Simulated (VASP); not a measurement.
# Mg2ZnN2 (I4/mmm) in VASP: further runs, part 2 of 2

VASP 6.6.1.

## Step 4: Single point, PBE

Input file INCAR:

```
PREC = Accurate
ENCUT = 520
EDIFF = 1E-7
ISMEAR = 0
SIGMA = 0.02
LREAL = F
LASPH = T
NELM = 60
ALGO = Normal
ISIF = 2
LWAVE = F
LCHARG = F
GGA = PE
NBANDS = 21
```

Input file KPOINTS:

```
Automatic mesh
0
Gamma
  16 16 16
```

Input file POSCAR:

```
Mg2ZnN2
1.0
   -1.5790365131      1.5790365131      6.1216322237
    1.5790365131     -1.5790365131      6.1216322237
    1.5790365131      1.5790365131     -6.1216322237
Mg Zn N
2 1 2
Direct
    0.3278634275      0.3278634275      0.0000000000
    0.6721365725      0.6721365725      0.0000000000
    0.0000000000      0.0000000000      0.0000000000
    0.1505627605      0.1505627605      0.0000000000
    0.8494372395      0.8494372395      0.0000000000
```

Potentials or basis: VASP PAW PBE potentials, release 64 (Mg, Zn, N).

Run with:

```bash
> cat potpaw_PBE.64/Mg/POTCAR potpaw_PBE.64/Zn/POTCAR potpaw_PBE.64/N/POTCAR > POTCAR
> mpirun -np 1 vasp_std > vasp.out
```

OUTCAR:

```text
PREC = Accurate
   ENCUT = 520
   EDIFF = 1E-7
   ISMEAR = 0
   LREAL = F
   LASPH = T
   NELM = 60
   ISIF = 2
   GGA = PE

 ion  position               nearest neighbor table
   1  0.328  0.328  0.000-   4 2.17   5 2.25   5 2.25   5 2.25   5 2.25   2 2.94   2 2.94   2 2.94
                             2 2.94   3 3.07   3 3.07   3 3.07   3 3.07
   2  0.672  0.672  0.000-   5 2.17   4 2.25   4 2.25   4 2.25   4 2.25   1 2.94   1 2.94   1 2.94
                             1 2.94   3 3.07   3 3.07   3 3.07   3 3.07
   3  0.000  0.000  0.000-   4 1.84   5 1.84   2 3.07   1 3.07   2 3.07   2 3.07   2 3.07   1 3.07
                             1 3.07   1 3.07
   4  0.151  0.151  0.000-   3 1.84   1 2.17   2 2.25   2 2.25   2 2.25   2 2.25
   5  0.849  0.849  0.000-   3 1.84   2 2.17   1 2.25   1 2.25   1 2.25   1 2.25

  LATTYP: Found a body centered tetragonal cell.
 ALAT       =     3.1580730262
 C/A-ratio  =     3.8768148633

  Lattice vectors:

 A1 = (  -1.5790365131,   1.5790365131,   6.1216322237)
 A2 = (   1.5790365131,  -1.5790365131,   6.1216322237)
 A3 = (   1.5790365131,   1.5790365131,  -6.1216322237)

Analysis of symmetry for initial positions (statically):
=====================================================================
 Subroutine PRICEL returns:
 Original cell was already a primitive cell.

 Routine SETGRP: Setting up the symmetry group for a
 body centered tetragonal supercell.

 Subroutine GETGRP returns: Found 16 space group operations
 (whereof 16 operations were pure point group operations)
 out of a pool of 16 trial point group operations.

The static configuration has the point symmetry D_4h.

Analysis of symmetry for dynamics (positions and initial velocities):
=====================================================================
 Subroutine PRICEL returns:
 Original cell was already a primitive cell.

 Routine SETGRP: Setting up the symmetry group for a
 body centered tetragonal supercell.

 Subroutine GETGRP returns: Found 16 space group operations
[... 124 lines left out ...]
   ISMEAR =     0;   SIGMA  =   0.02  broadening in eV -4-tet -1-fermi 0-gaus
   EFERMI_NEDOS =   21; number of points for ismear=-14 and -15
   IALGO  =     38    algorithm
   IMIX   =      4    mixing-type and parameters
     AMIX     =   0.40;   BMIX     =  1.00
     AMIX_MAG =   1.60;   BMIX_MAG =  1.00
  volume/ion in A,a.u.               =      12.21        82.40
  Fermi-wavevector in a.u.,A,eV,Ry     =   1.231673  2.327524 20.640288  1.517018
  Thomas-Fermi vector in A             =   2.366473
   LORBIT       =      0    0 simple, 1 ext, 2 COOP (PROOUT), +10 PAW based schemes
   GGA     = PE    functional components
   LHFCALC =     F    Hartree Fock is set to
   AEXX    =    0.0000 exact exchange contribution
   IVDW    =     0    specifies the selected vdW correction
   LEPSILON=     F    determine dielectric tensor
   LRPA    =     F    only Hartree local field effects (RPA)
 non-spin polarized calculation
 Gauss-broadening in eV      SIGMA  =   0.02
  energy-cutoff  :      520.00
  volume of cell :       61.05
 maximum number of plane-waves:      1668
   NGX = 25   NGY = 25   NGZ = 25

 number of electron      25.9999996 magnetization

 Free energy of the ion-electron system (eV)
  ---------------------------------------------------
  ext. energy  EPLUGINS =         0.00000000
  ---------------------------------------------------
  free energy    TOTEN  =       -23.14448108 eV

  energy without entropy =      -23.14448108  energy(sigma->0) =      -23.14448108

 E-fermi :   3.5970     XC(G=0): -10.5089

 val. band max:        3.5128358667   @ k =  -0.3750   0.3750   0.3750
 cond. band min:       4.0019309580   @ k =  -0.2500   0.3125   0.2500
 fundamental gap:      0.4890950913
 Fermi energy:         3.5970030112

 k-point     1 :       0.0000    0.0000    0.0000
  band No.  band energies     occupation
      1     -11.0568      2.00000
      2      -9.7608      2.00000
      3      -4.1730      2.00000
      4      -3.8512      2.00000
      5      -3.5701      2.00000
      6      -3.5701      2.00000
[... 565 lines left out ...]
     20      13.8373      0.00000
     21      14.0336      0.00000

 [... further k-points ...]
[... 5 lines left out ...]
  --------------------------------------------------------------------------------------
  -------------------------------------------------------------------------------------
  Total       -0.1533486     -0.1533486      0.3369346      0.0000000      0.0000000     -0.0000000
  in kB       -4.0241931     -4.0241931      8.8418809      0.0000000      0.0000000     -0.0000000
  external PRESSURE =       0.2644982 kB  Pullay stress =       0.0000000 kB

 VOLUME and BASIS-vectors are now :
 -----------------------------------------------------------------------------
  energy-cutoff  :      520.00
  volume of cell :       61.05
      direct lattice vectors                 reciprocal lattice vectors
    -1.579036513  1.579036513  6.121632224     0.000000000  0.316648789  0.081677563
     1.579036513 -1.579036513  6.121632224     0.316648789  0.000000000  0.081677563
     1.579036513  1.579036513 -6.121632224     0.316648789  0.316648789  0.000000000

 POSITION                                       TOTAL-FORCE (eV/Angst)
 -----------------------------------------------------------------------------------
      0.00000      0.00000      4.01412        -0.000000     -0.000000     -0.017047
      0.00000      0.00000      8.22915        -0.000000     -0.000000      0.017047
      0.00000      0.00000      0.00000        -0.000000     -0.000000     -0.000000
      0.00000      0.00000      1.84338         0.000000      0.000000      0.121855
      0.00000      0.00000     10.39988         0.000000      0.000000     -0.121855
 -----------------------------------------------------------------------------------
    total drift:                               -0.000000      0.000000      0.000000

  FREE ENERGIE OF THE ION-ELECTRON SYSTEM (eV)
  ---------------------------------------------------
  free  energy   TOTEN  =       -23.1444810834 eV

  energy  without entropy=      -23.1444810834  energy(sigma->0) =      -23.14448108
```

OSZICAR:

```text
N       E                     dE             d eps       ncg     rms          rms(c)
DAV:   1     0.161098991770E+03    0.16110E+03   -0.12346E+04 14666   0.135E+03
DAV:   2    -0.981927471662E+01   -0.17092E+03   -0.15816E+03 15802   0.304E+02
DAV:   3    -0.291931029706E+02   -0.19374E+02   -0.19119E+02 17578   0.100E+02
DAV:   4    -0.296286082049E+02   -0.43551E+00   -0.43490E+00 17079   0.162E+01
DAV:   5    -0.296321454720E+02   -0.35373E-02   -0.35371E-02 17436   0.155E+00    0.142E+01
DAV:   6    -0.228895630470E+02    0.67426E+01   -0.15205E+01 20414   0.118E+02    0.722E+00
DAV:   7    -0.232742141862E+02   -0.38465E+00   -0.64253E+00 16746   0.232E+01    0.434E+00
DAV:   8    -0.231740212008E+02    0.10019E+00   -0.50054E-01 17266   0.511E+00    0.221E+00
DAV:   9    -0.231521297948E+02    0.21891E-01   -0.10201E-01 16928   0.254E+00    0.729E-01
DAV:  10    -0.231445690205E+02    0.75608E-02   -0.22494E-02 17039   0.101E+00    0.245E-01
DAV:  11    -0.231445257836E+02    0.43237E-04   -0.38796E-03 16911   0.444E-01    0.551E-02
DAV:  12    -0.231444914677E+02    0.34316E-04   -0.56323E-04 16570   0.246E-01    0.335E-02
DAV:  13    -0.231444811475E+02    0.10320E-04   -0.12413E-04 20029   0.116E-01    0.973E-03
DAV:  14    -0.231444809010E+02    0.24655E-06   -0.15872E-05 16885   0.357E-02    0.401E-03
DAV:  15    -0.231444810970E+02   -0.19608E-06   -0.15260E-06 17361   0.950E-03    0.103E-03
DAV:  16    -0.231444810834E+02    0.13647E-07   -0.55959E-08  9781   0.170E-03
   1 F= -.23144481E+02 E0= -.23144481E+02  d E =-.781863E-12
```

stdout:

```text
POSCAR found type information on POSCAR MgZnN
 POSCAR found :  3 types and       5 ions
 scaLAPACK will be used
 LDA part: xc-table for (Slater+PW92), standard interpolation
 POSCAR, INCAR and KPOINTS ok, starting setup
 FFT: planning ... GRIDC
 FFT: planning ... GRID_SOFT
 FFT: planning ... GRID
 WAVECAR not read
 entering main loop
```

Run time: 15 min. Hardware: 1 thread of AMD EPYC 7R13 (Zen 3), shared host; peak memory 0.65 GiB.

What came out:

```yaml
Free_energy: -23.1445 eV
Pressure: 0.0 GPa
Largest_force: 0.122 eV/Å
Band_gap_on_the_k_mesh: 0.49 eV (least direct gap 0.57 eV)
```

Forces on the atoms (eV/Å):
```
Mg   0.000  0.000 -0.017
Mg   0.000  0.000  0.017
Zn   0.000  0.000  0.000
N    0.000  0.000  0.122
N    0.000  0.000 -0.122
```

A k mesh can miss the band edges.

## Step 5: Single point, PBE

Input file INCAR:

```
SYSTEM = Mg2ZnN2
ALGO = Normal ; EDIFF = 1E-6
ENCUT = 750 ; GGA = PE
GGA_COMPAT = .FALSE. ; ISIF = 2
ISMEAR = 0 ; LASPH = .TRUE.
LCHARG = .TRUE. ; LELF = .TRUE.
LREAL = .FALSE. ; LVHAR = .TRUE.
LWAVE = .FALSE. ; NBANDS = 29
NELM = 120 ; PREC = Accurate
SIGMA = 0.02
```

Input file KPOINTS:

```
k-points
0
G
  16 16 16
  0 0 0
```

Input file POSCAR:

```
Mg2ZnN2
1.0
   -1.5790504157      1.5790504157      6.1221042162
    1.5790504157     -1.5790504157      6.1221042162
    1.5790504157      1.5790504157     -6.1221042162
Mg Zn N
2 1 2
Direct
    0.3278748076      0.3278748076      0.0000000000
    0.6721251924      0.6721251924      0.0000000000
    0.0000000000      0.0000000000      0.0000000000
    0.1505430198      0.1505430198      0.0000000000
    0.8494569802      0.8494569802      0.0000000000
```

Potentials or basis: VASP PAW PBE potentials, release 64 (Mg_sv, Zn, N).

Run with:

```bash
> cat potpaw_PBE.64/Mg_sv/POTCAR potpaw_PBE.64/Zn/POTCAR potpaw_PBE.64/N/POTCAR > POTCAR
> mpirun -np 1 vasp_std > vasp.out
```

OUTCAR:

```text
SYSTEM = Mg2ZnN2
   EDIFF = 1E-6
   ENCUT = 750
   GGA = PE
   ISIF = 2
   ISMEAR = 0
   LASPH = .TRUE.
   LREAL = .FALSE.
   NELM = 120
   PREC = Accurate

 ion  position               nearest neighbor table
   1  0.328  0.328  0.000-
   2  0.672  0.672  0.000-
   3  0.000  0.000  0.000-   4 1.84   5 1.84
   4  0.151  0.151  0.000-   3 1.84
   5  0.849  0.849  0.000-   3 1.84

  LATTYP: Found a body centered tetragonal cell.
 ALAT       =     3.1581008314
 C/A-ratio  =     3.8770796393

  Lattice vectors:

 A1 = (  -1.5790504157,   1.5790504157,   6.1221042162)
 A2 = (   1.5790504157,  -1.5790504157,   6.1221042162)
 A3 = (   1.5790504157,   1.5790504157,  -6.1221042162)

Analysis of symmetry for initial positions (statically):
=====================================================================
 Subroutine PRICEL returns:
 Original cell was already a primitive cell.

 Routine SETGRP: Setting up the symmetry group for a
 body centered tetragonal supercell.

 Subroutine GETGRP returns: Found 16 space group operations
 (whereof 16 operations were pure point group operations)
 out of a pool of 16 trial point group operations.

The static configuration has the point symmetry D_4h.

Analysis of symmetry for dynamics (positions and initial velocities):
=====================================================================
 Subroutine PRICEL returns:
 Original cell was already a primitive cell.

 Routine SETGRP: Setting up the symmetry group for a
 body centered tetragonal supercell.

 Subroutine GETGRP returns: Found 16 space group operations
 (whereof 16 operations were pure point group operations)
 out of a pool of 16 trial point group operations.

The dynamic configuration has the point symmetry D_4h.

 Subroutine INISYM returns: Found 16 space group operations
[... 114 lines left out ...]
   NELECT =      42.0000    total number of electrons
   NUPDOWN=      -1.0000    fix difference up-down
   EMIN   =  10.00;   EMAX   =-10.00  energy-range for DOS
   EFERMI =   0.00;   METHOD = LEGACY
   ISMEAR =     0;   SIGMA  =   0.02  broadening in eV -4-tet -1-fermi 0-gaus
   EFERMI_NEDOS =   21; number of points for ismear=-14 and -15
   IALGO  =     38    algorithm
   IMIX   =      4    mixing-type and parameters
     AMIX     =   0.40;   BMIX     =  1.00
     AMIX_MAG =   1.60;   BMIX_MAG =  1.00
  volume/ion in A,a.u.               =      12.21        82.41
  Fermi-wavevector in a.u.,A,eV,Ry     =   1.445130  2.730900 28.414431  2.088402
  Thomas-Fermi vector in A             =   2.563347
   LORBIT       =      0    0 simple, 1 ext, 2 COOP (PROOUT), +10 PAW based schemes
   GGA     = PE    functional components
   LHFCALC =     F    Hartree Fock is set to
   AEXX    =    0.0000 exact exchange contribution
   IVDW    =     0    specifies the selected vdW correction
   LEPSILON=     F    determine dielectric tensor
   LRPA    =     F    only Hartree local field effects (RPA)
 non-spin polarized calculation
 Gauss-broadening in eV      SIGMA  =   0.02
  energy-cutoff  :      750.00
  volume of cell :       61.06
 maximum number of plane-waves:      2873
 NGX is ok and might be reduce to    60
   NGX = 29   NGY = 29   NGZ = 29

 number of electron      41.9999996 magnetization

 Free energy of the ion-electron system (eV)
  ---------------------------------------------------
  ext. energy  EPLUGINS =         0.00000000
  ---------------------------------------------------
  free energy    TOTEN  =       -23.13088550 eV

  energy without entropy =      -23.13088550  energy(sigma->0) =      -23.13088550

 E-fermi :   3.5956     XC(G=0): -10.7005

 val. band max:        3.3493237954   @ k =  -0.4375   0.4375   0.4375
 cond. band min:       3.8432134212   @ k =  -0.2500   0.3125   0.2500
 fundamental gap:      0.4938896257
 Fermi energy:         3.5955576762

 k-point     1 :       0.0000    0.0000    0.0000
  band No.  band energies     occupation
      1     -70.9199      2.00000
      2     -70.9132      2.00000
      3     -37.7627      2.00000
      4     -37.7312      2.00000
      5     -37.6492      2.00000
      6     -37.6492      2.00000
[... 757 lines left out ...]
     28      13.6737      0.00000
     29      13.8754      0.00000

 [... further k-points ...]
[... 5 lines left out ...]
  --------------------------------------------------------------------------------------
  -------------------------------------------------------------------------------------
  Total       -0.1426537     -0.1426537      0.2396784      0.0000000     -0.0000000      0.0000000
  in kB       -3.7431811     -3.7431811      6.2890750      0.0000000     -0.0000000      0.0000000
  external PRESSURE =      -0.3990958 kB  Pullay stress =       0.0000000 kB

 VOLUME and BASIS-vectors are now :
 -----------------------------------------------------------------------------
  energy-cutoff  :      750.00
  volume of cell :       61.06
      direct lattice vectors                 reciprocal lattice vectors
    -1.579050416  1.579050416  6.122104216     0.000000000  0.316646001  0.081671266
     1.579050416 -1.579050416  6.122104216     0.316646001  0.000000000  0.081671266
     1.579050416  1.579050416 -6.122104216     0.316646001  0.316646001  0.000000000

 POSITION                                       TOTAL-FORCE (eV/Angst)
 -----------------------------------------------------------------------------------
      0.00000      0.00000      4.01457         0.000000      0.000000      0.006699
      0.00000      0.00000      8.22964         0.000000      0.000000     -0.006699
      0.00000      0.00000      0.00000         0.000000      0.000000      0.000000
      0.00000      0.00000      1.84328        -0.000000     -0.000000      0.100181
      0.00000      0.00000     10.40093        -0.000000     -0.000000     -0.100181
 -----------------------------------------------------------------------------------
    total drift:                                0.000000     -0.000000     -0.000000

  FREE ENERGIE OF THE ION-ELECTRON SYSTEM (eV)
  ---------------------------------------------------
  free  energy   TOTEN  =       -23.1308855020 eV

  energy  without entropy=      -23.1308855020  energy(sigma->0) =      -23.13088550
```

It took 28 min on 1 thread of Intel Xeon 6975P-C (Granite Rapids), shared host; peak memory 1.2 GiB.

What came out:

| Quantity | Value |
| --- | --- |
| Free energy | -23.1309 eV |
| Pressure | 0.0 GPa |
| Largest force | 0.100 eV/Å |
| Band gap on the k mesh | 0.49 eV (least direct gap 0.58 eV) |

Forces in eV/Å, atoms in the order of the input:
```
Mg   0.000  0.000  0.007
Mg   0.000  0.000 -0.007
Zn   0.000  0.000  0.000
N    0.000  0.000  0.100
N    0.000  0.000 -0.100
```

Levels at points of the mesh, in eV from the valence-band top:
| k point | band 19 | band 20 | band 21 | band 22 | band 23 | band 24 |
| --- | --- | --- | --- | --- | --- | --- |
| (0.00, 0.00, 0.00) | -0.64 | -0.55 | -0.55 | 0.66 | 5.03 | 7.16 |
| (0.50, 0.00, 0.00) | -2.61 | -0.56 | -0.14 | 0.83 | 3.82 | 7.10 |
| (0.50, 0.50, 0.00) | -2.51 | -2.21 | -1.99 | 2.50 | 3.02 | 3.68 |
| (0.50, 0.50, 0.50) | -1.10 | 0.00 | 0.00 | 2.73 | 3.81 | 6.87 |

A k mesh can miss the band edges.

## Step 6: Single point, PBE

Input file INCAR:

```
  ALGO = Normal
  EDIFF = 1E-6
  ENCUT = 750
  GGA = PE
  GGA_COMPAT = False
  ISIF = 2
  ISMEAR = 0
  LASPH = True
  LCHARG = False
  LREAL = False
  LWAVE = False
  NBANDS = 29
  NELM = 120
  PREC = Accurate
  SIGMA = 0.02
```

Input file KPOINTS:

```
k-points
0
Gamma
  12 12 12
```

POSCAR is that of step 5.

Potentials or basis: VASP PAW PBE potentials, release 64 (Mg_sv, Zn, N).

Run with:

```bash
> cat potpaw_PBE.64/Mg_sv/POTCAR potpaw_PBE.64/Zn/POTCAR potpaw_PBE.64/N/POTCAR > POTCAR
> mpirun -np 1 vasp_std > vasp.out
```

It took 22 min on 1 thread of Intel Xeon Platinum 8259CL at 2.50GHz (Skylake/Cascade Lake), shared host; peak memory 0.79 GiB.

Results (log left out):

```yaml
Free_energy: -23.1309 eV
Pressure: 0.0 GPa
Largest_force: 0.100 eV/Å
Band_gap_on_the_k_mesh: 0.53 eV (least direct gap 0.60 eV)
```

Forces on the atoms (eV/Å):
```
Mg   0.000  0.000  0.007
Mg   0.000  0.000 -0.007
Zn   0.000  0.000  0.000
N    0.000  0.000  0.100
N    0.000  0.000 -0.100
```

Stress tensor (GPa, compression positive):
```
-0.37  0.00  0.00
 0.00 -0.37  0.00
 0.00  0.00  0.63
```

Levels at points of the mesh, in eV from the valence-band top:
| k point | band 19 | band 20 | band 21 | band 22 | band 23 | band 24 |
| --- | --- | --- | --- | --- | --- | --- |
| (0.00, 0.00, 0.00) | -0.64 | -0.55 | -0.55 | 0.65 | 5.03 | 7.15 |
| (0.50, 0.00, 0.00) | -2.61 | -0.56 | -0.14 | 0.83 | 3.82 | 7.10 |
| (0.50, 0.50, 0.00) | -2.51 | -2.21 | -1.99 | 2.50 | 3.01 | 3.67 |
| (0.50, 0.50, 0.50) | -1.11 | -0.01 | -0.01 | 2.73 | 3.81 | 6.87 |

A k mesh can miss the band edges.

## Step 7: The runs side by side

| potentials or basis | k mesh | cutoff (eV) | smearing | mended | gap on the mesh (eV) | pressure (GPa) | largest force (eV/Å) |
| --- | --- | --- | --- | --- | --- | --- | --- |
| VASP PAW PBE potentials, release 64 (Mg, Zn, N) | 16 × 16 × 16 | 520 | gaussian 0.01 eV | - | 0.49 | 0.0 | 0.12 |
| VASP PAW PBE potentials, release 64 (Mg_sv, Zn, N) | 12 × 12 × 12 | 600 | gaussian 0.02 eV | - | 0.53 | 0.2 | 0.10 |
| VASP PAW PBE potentials, release 64 (Mg, Zn, N) | 16 × 16 × 16 | 520 | gaussian 0.02 eV | - | 0.49 | 0.0 | 0.12 |
| VASP PAW PBE potentials, release 64 (Mg_sv, Zn, N) | 16 × 16 × 16 | 750 | gaussian 0.02 eV | yes | 0.49 | 0.0 | 0.10 |
| VASP PAW PBE potentials, release 64 (Mg_sv, Zn, N) | 12 × 12 × 12 | 750 | gaussian 0.02 eV | yes | 0.53 | 0.0 | 0.10 |

Alike in all rows: task single point; level PBE; no spin polarisation; cell as given.

Caveats: the cutoff is under 1.25 times the usual one of these potentials, so pressure, stress and relaxed cells hold a basis-set (Pulay) error (at least some runs).

Absolute energies hang on the potentials; compare differences alone.

Refining the calculation:

A setting needs another look in one of the VASP runs behind these results (Mg2ZnN2, PBE, 12×12×12 mesh, Mg_sv; its input isn't in this part, but step 7 uses its results). ENCUT = 600 eV leaves little margin over the default cutoff (ENMAX) of the Mg_sv potential. An incomplete basis shows most in the stress, where it acts as a false pressure (Pulay stress), and so also in a relaxed cell. The usual choice for stresses is about 1.3 times the largest ENMAX.

The run was repeated with this line in the INCAR, and nothing else changed:

```
ENCUT = 650
```

|  | first run | second run |
| --- | --- | --- |
| pressure (GPa) | 0.17 | -0.03 |
| gap on the k mesh (eV) | 0.53 | 0.53 |
| largest force on an atom, counting any that are held fixed (eV/Å) | 0.101 | 0.102 |

With the change the pressure falls by 0.20 GPa. As far as this setting goes, the second run's values are the better ones. The other settings and the input cell are as before, and weren't tested.

Both runs used VASP 6.6.1, the later one in a build with local bug fixes that don't change this comparison. The second took 10 min on one core of an Intel Xeon 6975P-C, on a shared host.
